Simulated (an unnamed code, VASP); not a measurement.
# TePtS: VASP beside the unnamed code, part 3 of 3

Aim: how closely do two programs agree when they are given the same cell, functional and k mesh? The cell is taken from a series of runs on this material, whose earlier steps may have relaxed, scaled, displaced or heated it; both programs get it as it stands.

VASP 6.6.1 and the unnamed code.

So far: Set-up; VASP: zone-centre phonons, PBE, pair 1; the unnamed code: zone-centre phonons, PBE, pair 1; Comparison; VASP: zone-centre phonons, PBE, pair 2; the unnamed code: zone-centre phonons, PBE, pair 2.

### 8. VASP: zone-centre phonons, PBE, pair 3

Level of this step: PBE; plane waves and PAW (Pt, S, Te) (VASP).

Second derivatives magnify differences that forces hide, and they need a tight electronic threshold.

Input file INCAR:

```
SYSTEM = TePtS
PREC = Accurate
ENCUT = 500
EDIFF = 1E-08
NELM = 120
ISMEAR = 0
SIGMA = 0.01
LREAL = .FALSE.
ALGO = Normal
GGA = PE
NBANDS = 17
LASPH = .TRUE.
LORBIT = 11
LWAVE = .FALSE.
LCHARG = .FALSE.
ISIF = 2
LDIPOL = .TRUE.
IDIPOL = 3
DIPOL = 0.5 0.5 0.332
LVHAR = .TRUE.
IBRION = 8
GGA_COMPAT = .FALSE.
EFERMI = MIDGAP
NELMDL = -8
KPAR = 2
```

Input file POSCAR:

```
TePtS
1.0
    3.8106982977      0.0000000000      0.0000000000
   -1.9053491489      3.4321679932      0.0000000000
    0.0000000000      0.0000000000     30.0000000000
Pt S Te
1 1 1
Direct
    0.9986325719      0.9972651438      0.3347420121
    0.3310029538      0.6620059077      0.3732741162
    0.6703644742      0.3407289485      0.2886505384
```

Input file KPOINTS:

```
Automatic mesh
0
Gamma
9 9 1
0 0 0
```

PAW data sets: Pt, S and Te (PBE family, release 64).

Command:

```bash
mpirun -np 2 vasp_std
```

Numbers of over 12 decimals in the logs are rounded to 6 here.

The program printed:

```text
[... set-up lines as in an earlier step ...]
 entering main loop
       N       E                     dE             d eps       ncg     rms          rms(c)
DAV:   1     0.166040435334E+03    0.16604E+03   -0.64042E+03   850   0.859E+02
DAV:   2     0.549038103304E+01   -0.16055E+03   -0.15213E+03  1455   0.149E+02
DAV:   3    -0.148087219618E+02   -0.20299E+02   -0.20115E+02  1090   0.676E+01
DAV:   4    -0.151979051985E+02   -0.38918E+00   -0.38836E+00  1157   0.114E+01
[...]
DAV:  30    -0.141582636213E+02   -0.24206E-07    0.12169E-10   834   0.373E-05    0.116E-05
DAV:  31    -0.141582636330E+02   -0.11748E-07    0.24481E-10   828   0.295E-05    0.537E-06
DAV:  32    -0.141582636369E+02   -0.38724E-08    0.29547E-10   814   0.137E-05
   1 F= -.14158264E+02 E0= -.14158264E+02  d E =0.000000E+00
 Linear response reoptimize wavefunctions to high precision
DAV:   1    -0.141582636397E+02   -0.27801E-08    0.31683E-10   863   0.904E-06
DAV:   2    -0.141582636397E+02    0.23647E-10    0.31772E-10   963   0.237E-06
 Linear response DOF=           9
 Linear response progress:
[...]
RMM:   9    -0.411244247742E-01    0.45943E-07   -0.12053E-09  1537   0.283E-04    0.116E-04
RMM:  10    -0.411243872994E-01    0.37475E-07   -0.91749E-09  1554   0.907E-05    0.524E-05
RMM:  11    -0.411243864746E-01    0.82477E-09   -0.23769E-09  1546   0.582E-05    0.105E-05
 first order change of Fermi-energy   0.13887E+00
 force on displaced ion       3 direction 2 :   0.000  -8.075   0.156
 Linear response progress:
  Degree of freedom:   9/  9
       N       E                     dE             d eps       ncg     rms          rms(c)
RMM:   1    -0.771626937133E-01   -0.77163E-01    0.19946E-02  2331   0.114E+00
RMM:   2    -0.731772583398E-01    0.39854E-02   -0.28336E-03  1510   0.316E-01    0.226E-01
RMM:   3    -0.711875331759E-01    0.19897E-02   -0.12219E-02  1584   0.404E-01    0.211E-01
RMM:   4    -0.694337736636E-01    0.17538E-02   -0.13784E-03  1497   0.166E-01    0.848E-02
[...]
RMM:  24    -0.696723675044E-01   -0.29486E-07    0.18749E-09  1432   0.675E-06    0.480E-07
RMM:  25    -0.696723841202E-01   -0.16616E-07    0.26358E-09  1382   0.639E-06    0.331E-07
RMM:  26    -0.696723898683E-01   -0.57481E-08    0.50073E-10  1380   0.623E-06    0.178E-07
 first order change of Fermi-energy   0.22862E+00
 force on displaced ion       3 direction 3 :  -0.000   0.160  -9.532
 Linear response finished
```

Hardware: 2 MPI ranks of Intel Xeon Platinum 8488C (Sapphire Rapids), shared host.

From OUTCAR (step 8):

```text
  Total       -0.6423831     -2.1260445     -0.0894615      0.0000000      0.0038382     -0.0000000
  in kB       -2.6230729     -8.6813761     -0.3653024      0.0000000      0.0156725     -0.0000000
  external PRESSURE =      -3.8899171 kB  Pullay stress =       0.0000000 kB

 POSITION                                       TOTAL-FORCE (eV/Angst)
 -----------------------------------------------------------------------------------
      1.90535      3.42278     10.04226         0.000000     -0.000266     -0.000380
     -0.00000      2.27212     11.19822        -0.000000      0.001739     -0.027457
      1.90535      1.16944      8.65952         0.000000     -0.001473      0.027837
 -----------------------------------------------------------------------------------
    total drift:                                0.000001     -0.000313     -0.000195

[... 1 part as in an earlier step ...]

[... 1 further part left out ...]
```

### 9. The unnamed code: zone-centre phonons, PBE, pair 3

The same cell, functional and mesh now go to the unnamed code, which takes its cutoff from its data sets.

The cell is taken from a series of runs on this material, whose earlier steps may have relaxed, scaled, displaced or heated it; both programs get it as it stands.

Input file input.yaml:

```yaml
crystal:
  lattice:
    - [3.8106982977, 0.0, 0.0]
    - [-1.9053491489, 3.4321679932, 0.0]
    - [0.0, 0.0, 30.0]
  atoms:
    - { symbol: Pt, position: [-0.0013674281, -0.0027348562, 0.3347420121] }
    - { symbol: S, position: [0.3310029538, 0.6620059077, 0.3732741162] }
    - { symbol: Te, position: [0.6703644743, 0.3407289485, 0.2886505384] }
  periodic: [true, true, false]
kpoints:
  mp_grid: { grid: [9, 9, 1] }
hamiltonian:
  xc: pbe
  pseudopotentials: { kind: paw, paw: { folder: soft_1 } }
scf:
  occupations: { method: fixed }
output:
  eigenvalues: true
phonons:
  method: dfpt
```

Command:

```bash
dft run input.yaml --threads 4 --pin off --max-ram 16384MiB --backend cpu --events-out ev --progress --plain --runs-dir out
```

The program printed:

```text
[...]
Crystal: 3 atoms, lattice volume = 392.369 Å³
Basis set: ecut = 420 eV, 7721 PW (Γ), exchange–correlation on 54×54×432 points (8 copies of the dense FFT grid, shifted against one another)
Bands: 24, of which v1, the nominal top of the filled ones, is band 20 counted from 1 (19 counted from 0)
Symmetry: 2 space group operations
k-points: 25 of 81 (time reversal used)
[...]
k-point 2: bands = [... 16 lower, -7.8420, -6.4082, -6.0112, -5.6278, -4.4992, -3.1806, -0.7674, -0.4201]
  k-point 24: bands = [... 16 lower, -7.9670, -7.3126, -7.1054, -5.8597, -4.3700, -3.6203, -0.5432, 0.4877]
[...]
ASR residual: 1.290e-4 → 0.000e0 eV/Å²; symmetrization residual: 1.688e-5 eV/Å²
  ASR residual per site (eV/Å²): 1.29e-4 9.54e-5 2.85e-5
  Γ frequencies (cm⁻¹): 0.00 0.00 0.00 163.88 165.88 176.55 215.25 235.65 276.30
[...]
[key lines of the parts left out:]
SCF converged after 15 iterations
Free energy (F): -20407.611107 eV
Fermi energy:    -5.465622 eV
```

It took 83 s on 4 threads of Arm Neoverse V1, shared host; peak memory 1.3 GiB.

### 10. Side by side

What differs besides the data sets and the points named for the pairs above, as far as they apply: the data sets hold 40 valence electrons in the unnamed code (on its PAW soft_1 files) and 22 in VASP. Total energies have different zeros and are not compared.

Both answers:

| quantity | unnamed code | VASP | difference |
| --- | --- | --- | --- |
| optical mode 1 (cm⁻¹) | 163.9 | 163.4 | +0.32 % |
| optical mode 2 (cm⁻¹) | 165.9 | 165.4 | +0.27 % |
| optical mode 3 (cm⁻¹) | 176.6 | 176.0 | +0.30 % |
| optical mode 4 (cm⁻¹) | 215.2 | 214.2 | +0.50 % |
| optical mode 5 (cm⁻¹) | 235.7 | 234.6 | +0.43 % |
| optical mode 6 (cm⁻¹) | 276.3 | 277.3 | -0.35 % |

Modes are paired by rising frequency, not by their patterns, so a pair may set unlike modes beside each other; they are those without the splitting of longitudinal modes. Where the cell holds vacuum, a pressure given here is an average over it and none of the material.

### 11. What came out

| Item | Value |
| --- | --- |
| r.m.s. difference of the optical zone-centre modes, each program's sorted by frequency (zone-centre phonons, PBE, pair 1) | 0.77 cm⁻¹ |
| r.m.s. difference of the optical zone-centre modes, each program's sorted by frequency (zone-centre phonons, PBE, pair 2) | 0.84 cm⁻¹ |
| difference in optical mode 4 (zone-centre phonons, PBE, pair 2) | +0.5 % |
| r.m.s. difference of the optical zone-centre modes, each program's sorted by frequency (zone-centre phonons, PBE, pair 3) | 0.80 cm⁻¹ |

What this shows: The r.m.s. difference of the optical zone-centre modes, each program's sorted by frequency is 0.77 cm⁻¹ (zone-centre phonons, PBE, pair 1). The data sets hold unlike numbers of valence electrons (40 in the unnamed code and 22 in VASP), so part of the differences may come from the potentials. Among the rows given in per cent, the largest difference of the zone-centre phonons, PBE, pair 2 pair is in optical mode 4, +0.5 %. Such differences can come from data sets, numerical settings and the points named under the comparisons, not from the functional's error against experiment.

### A check: the dipole correction in a response run

Steps 2 and 5, named below, aren't in this part.

The input of VASP's phonon run in step 8 combines linear response (IBRION = 8) with the dipole correction (LDIPOL). VASP doesn't warn of that, but in this version the combination can spoil the modes that move atoms along the normal.

The rerun leaves the dipole correction out. Changes to INCAR:

```diff
-LDIPOL = .TRUE.
-IDIPOL = 3
-DIPOL = 0.5 0.5 0.332
-LVHAR = .TRUE.
-KPAR = 2
+KPAR = 8
```

KPAR shares the k points among the ranks. The runs side by side:

| run | LDIPOL |
| --- | --- |
| first run | on |
| rerun | off |
| finite displacements | on |

The modes in cm⁻¹, with imaginary ones negative and each column sorted, so that a row need not be the same vibration throughout:

| no. | first run | rerun | finite displacements | unnamed code, unchanged |
| --- | --- | --- | --- | --- |
| 1 | -3.6 | 0.0 | 0.0 | 0.0 |
| 2 | 0.0 | 0.0 | 0.0 | 0.0 |
| 3 | 0.0 | 0.0 | 0.0 | 0.0 |
| 4 | 163.4 | 163.4 | 163.4 | 163.9 |
| 5 | 165.4 | 165.4 | 165.4 | 165.9 |
| 6 | 176.0 | 176.7 | 176.5 | 176.6 |
| 7 | 214.2 | 214.2 | 214.2 | 215.2 |
| 8 | 234.6 | 234.7 | 234.6 | 235.7 |
| 9 | 277.3 | 276.0 | 276.1 | 276.3 |

Finite displacements (IBRION = 6) are an independent check, and do work with the dipole correction. Row by row, the rerun and that check differ by at most 0.2 cm⁻¹. The first run was on 2 MPI ranks of Intel Xeon Platinum 8488C (Sapphire Rapids), shared host. The new runs used another build of VASP 6.6.1, on 8 MPI ranks of AMD EPYC (Zen 4) in a virtual machine, shared host.

Other runs of this study shared this setting, and were rerun too (modes are numbered from the lowest):

| run | quantity | first | rerun |
| --- | --- | --- | --- |
| PBE phonon run, first cell vector 3.887 Å (step 2) | mode 1 (cm⁻¹) | -3.5 | -0.1 |
|  | mode 9 (cm⁻¹) | 277.1 | 275.8 |
| PBE phonon run, first cell vector 3.963 Å (step 5) | mode 1 (cm⁻¹) | -3.6 | 0.0 |
|  | mode 9 (cm⁻¹) | 277.3 | 276.0 |

Row by row, the first run and the rerun differ by at most 3.6 cm⁻¹. Row by row, the rerun and the unnamed code differ by at most 1.1 cm⁻¹. The other numbers above are still those of the first settings.

[Lines on the potential files, build, host, timing and source positions are cut from VASP's logs without a mark.]

[Logs are printed without paths, hosts, clocks, repeated set-up lines and the standing remarks that a program may print on its own settings, such as how far it seeks lower states.]

[Hosts, paths, dates, database ids (printed as entryN), source tags and the programs' standing remarks are cut or masked in the printed files.]

[VASP runs that did not converge can be left out without a line of their own.]
